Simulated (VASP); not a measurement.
Wanted: the native input for a VASP 6.6.1 run.

```yaml
Task: single point
Functional: LDA
Potentials_or_basis: VASP PAW LDA potentials, release 64 (Mg_sv, O)
Cutoff: 600 eV
k_mesh: 12 × 12 × 6
Occupations: fermi-dirac, width 0.02 eV
Spin: no spin polarisation
Dipole_correction: no
Further_INCAR_settings: ALGO = Normal; EDIFF = 1e-06; NBANDS = 24
```

The structure of MgO lies in POSCAR:

```
MgO
1.0
    3.4511490779      0.0000000000      0.0000000000
   -1.7255745390      2.9887827737      0.0000000000
    0.0000000000      0.0000000000      4.1376105662
Mg O
2 2
Direct
    0.6666666667      0.3333333333      0.7500000000
    0.3333333333      0.6666666667      0.2500000000
    0.6666666667      0.3333333333      0.2500000000
    0.3333333333      0.6666666667      0.7500000000
```

One way to write it, as run:

INCAR

```
SYSTEM = MgO
  PREC = Accurate
  ENCUT = 600
  EDIFF = 1E-6
  ISMEAR = -1
  SIGMA = 0.02
  LREAL = .FALSE.
  LASPH = .TRUE.
  NELM = 120
  ALGO = Normal
  ISIF = 2
  LWAVE = .FALSE.
  LCHARG = .TRUE.
  LELF = .TRUE.
  LVHAR = .TRUE.
  NBANDS = 24
  GGA_COMPAT = .FALSE.
```

KPOINTS

```
Automatic mesh
0
G
  12 12 6
  0 0 0
```

Potentials or basis: VASP PAW LDA potentials, release 64 (Mg_sv, O).

Run with:

```sh
$ cat potpaw_LDA.64/Mg_sv/POTCAR potpaw_LDA.64/O/POTCAR > POTCAR
$ mpirun -np 1 vasp_std > vasp.out
```

Results of the run:

```yaml
Pressure: 0.4 GPa
Band_gap_on_the_k_mesh: 3.50 eV, direct
```

Caveat: the cutoff is under 1.25 times the usual one of these potentials, so pressure, stress and relaxed cells hold a basis-set (Pulay) error.

It took 33 s on 1 thread of Intel(R) Xeon(R) 6975P-C (Granite Rapids) (shared host), peak memory 0.2 GiB.

Checking the settings:

A setting needs another look in the VASP run above. ENCUT = 600 eV leaves little margin over the default cutoff (ENMAX) of the Mg_sv potential. An incomplete basis shows most in the stress, where it acts as a false pressure (Pulay stress), and so also in a relaxed cell. The usual choice for stresses is about 1.3 times the largest ENMAX.

The run was repeated with this line in the INCAR, and nothing else changed:

```
ENCUT = 650
```

|  | first run | second run |
| --- | --- | --- |
| pressure (GPa) | 0.36 | 0.03 |
| gap on the k mesh (eV) | 3.50 | 3.50 |

With the change the pressure falls by 0.33 GPa. As far as this setting goes, the second run's values are the better ones. The other settings and the input cell are as before, and weren't tested.

Both runs used VASP 6.6.1, the later one in a build with local bug fixes that don't change this comparison. The second took 37 s on one core of an Intel Xeon 6975P-C, on a shared host.
